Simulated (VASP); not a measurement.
# Pt (P6_3/mmc) in VASP: vibrations by perturbation theory with LDA

Aim: the vibrations by perturbation theory of Pt with LDA.

All numbers are computed with VASP 6.6.1; they aren't measurements. Logs are shortened: lines on timing, memory, paths and dates and some standing lists are left out, and cuts for length are marked.

**1. The cell of the first run**

It takes space group P6_3/mmc (No. 194, hexagonal). The conventional cell has a = 2.708 Å, b = 2.708 Å, c = 4.677 Å, α = 90.00°, β = 90.00°, γ = 120.00°. Within 3.6 Å of Pt (site symmetry -6m2) lie 12 Pt at 2.71 to 2.81 Å.

This isn't the form of Pt at room conditions, which is fcc.

**2. Vibrations by perturbation theory, LDA**

INCAR

```
  PREC = Accurate
  ENCUT = 520
  EDIFF = 1E-8
  ISMEAR = 0
  SIGMA = 0.15
  LREAL = False
  LASPH = True
  NELM = 100
  ALGO = Fast
  ISIF = 2
  LWAVE = False
  LCHARG = False
  IBRION = 8
  NSW = 1
  KPAR = 4
```

KPOINTS

```
regular mesh
0
Gamma
  18 18 6
```

POSCAR

```
Pt
1.0
    2.7082945870      0.0000000000      0.0000000000
   -1.3541472935      2.3454519133      0.0000000000
    0.0000000000      0.0000000000      9.3530207388
Pt
4
Direct
    0.6666666667      0.3333333333      0.3750000000
    0.6666666667      0.3333333333      0.8750000000
    0.3333333333      0.6666666667      0.1250000000
    0.3333333333      0.6666666667      0.6250000000
```

Potentials or basis: VASP PAW LDA potentials, release 64 (Pt).

On the command line:

```bash
cat potpaw_LDA.64/Pt/POTCAR > POTCAR
mpirun -np 4 vasp_std > vasp.out
```

OUTCAR:

```text
PREC = Accurate
   ENCUT = 520
   EDIFF = 1E-8
   ISMEAR = 0
   LREAL = False
   LASPH = True
   NELM = 100
   ISIF = 2
   IBRION = 8
   NSW = 1

 ion  position               nearest neighbor table
   1  0.667  0.333  0.375-   3 2.81   4 2.81   3 2.81   4 2.81   3 2.81   4 2.81
   2  0.667  0.333  0.875-   3 2.81   4 2.81   3 2.81   4 2.81   3 2.81   4 2.81
   3  0.333  0.667  0.125-   1 2.81   2 2.81   1 2.81   2 2.81   1 2.81   2 2.81
   4  0.333  0.667  0.625-   1 2.81   2 2.81   1 2.81   2 2.81   1 2.81   2 2.81

  LATTYP: Found a hexagonal cell.
 ALAT       =     2.7082945870
 C/A-ratio  =     3.4534724486

  Lattice vectors:

 A1 = (   2.7082945870,   0.0000000000,   0.0000000000)
 A2 = (  -1.3541472935,   2.3454519133,   0.0000000000)
 A3 = (   0.0000000000,   0.0000000000,   9.3530207388)

Analysis of symmetry for initial positions (statically):
=====================================================================
 Subroutine PRICEL returns following result:

  LATTYP: Found a hexagonal cell.
 ALAT       =     2.7082945870
 C/A-ratio  =     1.7267362243

  Lattice vectors:

 A1 = (   2.7082945870,   0.0000000000,   0.0000000000)
 A2 = (  -1.3541472935,   2.3454519133,   0.0000000000)
 A3 = (   0.0000000000,   0.0000000000,   4.6765103694)

   2 primitive cells build up your supercell.

 Routine SETGRP: Setting up the symmetry group for a
 hexagonal supercell.

 Subroutine GETGRP returns: Found 24 space group operations
 (whereof 12 operations were pure point group operations)
 out of a pool of 24 trial point group operations.

The static configuration has the point symmetry D_3d.
 The point group associated with its full space group is D_6h.

Analysis of symmetry for dynamics (positions and initial velocities):
=====================================================================
 Subroutine PRICEL returns following result:

  LATTYP: Found a hexagonal cell.
 ALAT       =     2.7082945870
 C/A-ratio  =     1.7267362243

  Lattice vectors:

 A1 = (   2.7082945870,   0.0000000000,   0.0000000000)
 A2 = (  -1.3541472935,   2.3454519133,   0.0000000000)
 A3 = (   0.0000000000,   0.0000000000,   4.6765103694)

   2 primitive cells build up your supercell.

 Routine SETGRP: Setting up the symmetry group for a
 hexagonal supercell.

 Subroutine GETGRP returns: Found 24 space group operations
 (whereof 12 operations were pure point group operations)
 out of a pool of 24 trial point group operations.

The dynamic configuration has the point symmetry D_3d.
 The point group associated with its full space group is D_6h.

 Subroutine INISYM returns: Found 24 space group operations
 (whereof 12 operations are pure point group operations),
 and found     2 'primitive' translations

----------------------------------------------------------------------------------------
[... 131 lines left out ...]

--------------------------------------- Ionic step        1  -------------------------------------------

 number of electron      40.0000002 magnetization

 Free energy of the ion-electron system (eV)
  ---------------------------------------------------
  ext. energy  EPLUGINS =         0.00000000
  ---------------------------------------------------
  free energy    TOTEN  =       -29.80136166 eV

  energy without entropy =      -29.72284854  energy(sigma->0) =      -29.76210510

 E-fermi :  11.4132     XC(G=0): -13.7718

 val. band max:       11.4090031125   @ k =   0.5000  -0.0000   0.3333
 cond. band min:      11.4149961050   @ k =   0.3333   0.1667   0.0000
 fundamental gap:      0.0059929925
 Fermi energy:        11.4132307004

 k-point     1 :       0.0000    0.0000    0.0000
  band No.  band energies     occupation
      1       1.0172      2.00000
      2       2.8523      2.00000
      3       2.8523      2.00000
      4       3.7207      2.00000
      5       7.0405      2.00000
      6       7.0405      2.00000
[... 637 lines left out ...]
     23      13.9484      0.00000
     24      16.8301      0.00000

 [... further k-points ...]
[... 5 lines left out ...]
  --------------------------------------------------------------------------------------
  -------------------------------------------------------------------------------------
  Total        0.4367245      0.4367245      0.1081277      0.0000000     -0.0000000      0.0000000
  in kB       11.7772489     11.7772489      2.9159035      0.0000000     -0.0000000      0.0000000
  external PRESSURE =       8.8234671 kB  Pullay stress =       0.0000000 kB

 VOLUME and BASIS-vectors are now :
 -----------------------------------------------------------------------------
  energy-cutoff  :      520.00
  volume of cell :       59.41
      direct lattice vectors                 reciprocal lattice vectors
     2.708294587  0.000000000  0.000000000     0.369236052  0.213178534  0.000000000
    -1.354147294  2.345451913  0.000000000     0.000000000  0.426357068  0.000000000
     0.000000000  0.000000000  9.353020739     0.000000000  0.000000000  0.106917329

 POSITION                                       TOTAL-FORCE (eV/Angst)
 -----------------------------------------------------------------------------------
      1.35415      0.78182      3.50738        -0.000000      0.000000     -0.000000
      1.35415      0.78182      8.18389        -0.000000      0.000000     -0.000000
     -0.00000      1.56363      1.16913         0.000000     -0.000000      0.000000
     -0.00000      1.56363      5.84564         0.000000     -0.000000      0.000000
 -----------------------------------------------------------------------------------
    total drift:                               -0.000000      0.000000     -0.000000

  FREE ENERGIE OF THE ION-ELECTRON SYSTEM (eV)
  ---------------------------------------------------
  free  energy   TOTEN  =       -29.8013616571 eV

  energy  without entropy=      -29.7228485370  energy(sigma->0) =      -29.76210510

[... ionic steps 2 to 3 ...]

--------------------------------------- Ionic step        4  -------------------------------------------

------------------------ aborting loop because EDIFF is reached ----------------------------------------

[... ionic steps 5 to 5 ...]

--------------------------------------- Ionic step        6  -------------------------------------------

 Free energy of the ion-electron system (eV)
  ---------------------------------------------------
  ---------------------------------------------------
  free energy    TOTEN  =        -0.31208795 eV

  energy without entropy =       -0.31208795

------------------------ aborting loop because EDIFF is reached ----------------------------------------

 INTERNAL STRAIN TENSOR  FOR ION    1  DIRECTION 3   (eV/Angst):
 -----------------------------------------------------------------------------
     0.00089  0.00000  0.00000
     0.00000  0.00089  0.00000
     0.00000  0.00000  0.00173

 INTERNAL STRAIN TENSOR FOR ION    4 for displacements in x,y,z  (eV/Angst):
          X           Y           Z          XY          YZ          ZX
  --------------------------------------------------------------------------------
  x     0.00000     0.00000    -0.00000    -0.41047     0.00000     0.00000
  y    -0.41047     0.41047     0.00000     0.00000     0.00000     0.00000
  z     0.00000     0.00000    -0.00000     0.00000     0.00000     0.00000

 SECOND DERIVATIVES (NOT SYMMETRIZED)
 ------------------------------------
               1X          1Y          1Z          2X          2Y          2Z          3X          3Y          3Z          4X          4Y          4Z
  1X    -0.041376   -0.000000    0.000000    0.092528   -0.000000    0.000000   -0.025576    0.000000    0.000000   -0.025576    0.000000    0.000000
  1Y     0.000000   -0.041376    0.000000    0.000000    0.092528    0.000000   -0.000000   -0.025576   -0.000000   -0.000000   -0.025576    0.000000
  1Z     0.000000   -0.000000  -12.650526    0.000000    0.000000    0.292886    0.000000    0.000000    6.178820    0.000000    0.000000    6.178820
  2X     0.092528   -0.000000    0.000000   -0.041376   -0.000000    0.000000   -0.025576    0.000000    0.000000   -0.025576    0.000000    0.000000
  2Y     0.000000    0.092528    0.000000    0.000000   -0.041376    0.000000   -0.000000   -0.025576    0.000000   -0.000000   -0.025576   -0.000000
  2Z     0.000000    0.000000    0.292886    0.000000   -0.000000  -12.650526    0.000000    0.000000    6.178820    0.000000    0.000000    6.178820
  3X    -0.025576    0.000000    0.000000   -0.025576    0.000000    0.000000   -0.041376   -0.000000    0.000000    0.092528   -0.000000    0.000000
  3Y    -0.000000   -0.025576   -0.000000   -0.000000   -0.025576    0.000000    0.000000   -0.041376    0.000000    0.000000    0.092528    0.000000
  3Z     0.000000    0.000000    6.178820    0.000000    0.000000    6.178820    0.000000   -0.000000  -12.650526    0.000000    0.000000    0.292886
  4X    -0.025576    0.000000    0.000000   -0.025576    0.000000    0.000000    0.092528   -0.000000    0.000000   -0.041376   -0.000000    0.000000
  4Y    -0.000000   -0.025576    0.000000   -0.000000   -0.025576   -0.000000    0.000000    0.092528    0.000000    0.000000   -0.041376    0.000000
  4Z     0.000000    0.000000    6.178820    0.000000    0.000000    6.178820    0.000000    0.000000    0.292886    0.000000   -0.000000  -12.650526

 Eigenvectors and eigenvalues of the dynamical matrix
 ----------------------------------------------------

   1 f  =    5.564512 THz    34.962863 2PiTHz  185.612157 cm-1    23.012964 meV
             X         Y         Z           dx          dy          dz
      1.354147  0.781817  3.507383     0.000000    0.000000   -0.500000
      1.354147  0.781817  8.183893     0.000000    0.000000   -0.500000
     -0.000000  1.563635  1.169128    -0.000000   -0.000000    0.500000
     -0.000000  1.563635  5.845638     0.000000    0.000000    0.500000
[... 71 lines left out ...]
  12 f/i=    0.358006 THz     2.249419 2PiTHz   11.941800 cm-1     1.480594 meV
             X         Y         Z           dx          dy          dz
      1.354147  0.781817  3.507383     0.000057   -0.500000    0.000000
      1.354147  0.781817  8.183893     0.000057   -0.500000    0.000000
     -0.000000  1.563635  1.169128    -0.000057    0.500000    0.000000
     -0.000000  1.563635  5.845638    -0.000057    0.500000    0.000000

--------------------------------------------------------------------------------------------------------

 ELASTIC MODULI CONTR FROM IONIC RELAXATION (kBar)
 Direction    XX          YY          ZZ          XY          YZ          ZX
 --------------------------------------------------------------------------------
 XX           0.0000     -0.0000     -0.0000      0.0000      0.0000      0.0000
 YY          -0.0000      0.0000      0.0000     -0.0000      0.0000      0.0000
 ZZ           0.0000     -0.0000     -0.0000      0.0000      0.0000      0.0000
 XY           0.0000     -0.0000      0.0000      0.0000      0.0000      0.0000
 YZ           0.0000      0.0000      0.0000      0.0000      0.0000      0.0000
 ZX           0.0000      0.0000      0.0000      0.0000      0.0000      0.0000
 --------------------------------------------------------------------------------
```

It took 5.9 min on 4 MPI ranks of Intel Xeon Platinum 8559C (Emerald Rapids), shared host; peak memory 1.6 GiB.

Results:

- Highest phonon frequency at Γ: 186 cm⁻¹

Phonon frequencies in cm⁻¹ (negative: imaginary):
| q point | frequencies |
| --- | --- |
| (0.000, 0.000, 0.000) | -12 -12 0 0 0 14 14 14 14 134 134 186 |

Caveat: some modes are imaginary; spin-orbit coupling is left out, which moves the levels of the heavy elements.

Refining the calculation:

The output of the VASP run above holds a warning:

```
Your highest band is occupied at some k-points! Unless you are
performing a calculation for an insulator or semiconductor, without
unoccupied bands, you have included TOO FEW BANDS!! Please increase
the parameter NBANDS in file INCAR to ensure that the highest band
is unoccupied at all k-points. It is always recommended to include
a few unoccupied bands to accelerate the convergence of
molecular-dynamics runs (even for insulators or semiconductors),
since the presence of unoccupied bands improves wavefunction
prediction and helps to suppress 'band-crossings'.
```

With 24 bands the highest one wasn't always empty. A run without an empty band can't tell whether further states should be occupied, and if they should, its results are off.

The run was repeated with this line in the INCAR, and nothing else changed:

```
NBANDS = 34
```

The warning no longer appears.

|  | first run | second run |
| --- | --- | --- |
| lowest mode of the calculated cell (cm⁻¹) | -12 | -12 |
| highest mode of the calculated cell (cm⁻¹) | 186 | 186 |

A negative frequency stands for an imaginary one. Here the values hardly move, which could only be known by checking.

Both runs used VASP 6.6.1, the later one in a build with local bug fixes. The second took 21 min on one core of an Intel Xeon 6975P-C, on a shared host.
